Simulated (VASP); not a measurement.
The system is BN.

```
B N
1.0
     2.47535    0.00000    0.00000
    -1.23768    2.14372    0.00000
     0.00000    0.00000    5.93220
B N
2 2
Direct
  0.33333 0.66667 0.25000
  0.66667 0.33333 0.75000
  0.33333 0.66667 0.75000
  0.66667 0.33333 0.25000
```

```yaml
Program: VASP 6.6.1
Task: relaxation of cell and atoms
Functional: LDA
Potentials_or_basis: VASP PAW LDA potentials, recommended
Cutoff: 350 eV
k_mesh: 9 × 9 × 4
Occupations: gaussian, width 0.02 eV
Spin: no spin polarisation
```

At the start: pressure -5.6 GPa; volume 7.87 Å³/atom.

**Question.** How do energy, volume and symmetry change on relaxing?

**Answer.** After 6 steps the energy has fallen by 12.2 meV/atom and the volume is 7.45 Å³/atom (-5.3 %); space group P6_3/mmc (No. 194).

The path:
```
step  energy change (eV)  largest force (eV/Å)  pressure (GPa)  volume (Å³)
   1              0.0000                0.0000           -5.64        31.48
   2             -0.0216                0.0000            5.07        30.23
   3             -0.0227                0.0000            3.07        30.45
   4             -0.0415                0.0000            1.61        30.15
   5             -0.0489                0.0000            0.14        29.84
   6             -0.0489                0.0000            0.01        29.81
```

Final structure:
```cif
data_structure
_symmetry_space_group_name_H-M 'P 1'
_symmetry_Int_Tables_number 1
_cell_length_a 2.4722
_cell_length_b 2.4722
_cell_length_c 5.6321
_cell_angle_alpha 90.000
_cell_angle_beta 90.000
_cell_angle_gamma 120.000
_cell_volume 29.81
loop_
_atom_site_label
_atom_site_type_symbol
_atom_site_fract_x
_atom_site_fract_y
_atom_site_fract_z
_atom_site_occupancy
B1 B 0.33333 0.66667 0.25000 1
B2 B 0.66667 0.33333 0.75000 1
N1 N 0.33333 0.66667 0.75000 1
N2 N 0.66667 0.33333 0.25000 1
```

Run time: the LDA cell relaxation behind this (4 atoms in its input) took 11 s (wall time) on one MPI rank of Intel Xeon 6975P-C (Granite Rapids). Command: `mpirun -np 1 vasp_std > vasp.out`. The host was shared with other jobs.

A second look at the settings:

There is a fault in the input of the VASP run above. ENCUT = 350 eV lies below the default cutoff (ENMAX) of the N potential. An incomplete basis shows most in the stress, where it acts as a false pressure (Pulay stress), and so also in a relaxed cell. The usual choice for stresses is about 1.3 times the largest ENMAX.

The run was repeated with this line in the INCAR, all else as before:

```
ENCUT = 520
```

|  | first run | second run |
| --- | --- | --- |
| relaxed volume per atom (Å³) | 7.45 | 8.52 |
| relaxed length of the first cell vector (Å) | 2.472 | 2.491 |
| relaxed length of the third cell vector (Å) | 5.632 | 6.345 |
| gap on the k mesh (eV) | 4.02 | 4.19 |

With the change the relaxed volume per atom grows by 1.07 Å³ (14 %) and the gap rises by 0.17 eV. As far as this setting goes, the second run's values are the better ones. But the second run ends far from its input cell, whose plane waves it kept, so it should be relaxed again from there. The other settings and the input cell are as before, and weren't tested.

Both runs used VASP 6.6.1, the later one in a build with local bug fixes that don't change this comparison. The second took 29 s on one core of an Intel Xeon 6975P-C, on a shared host.
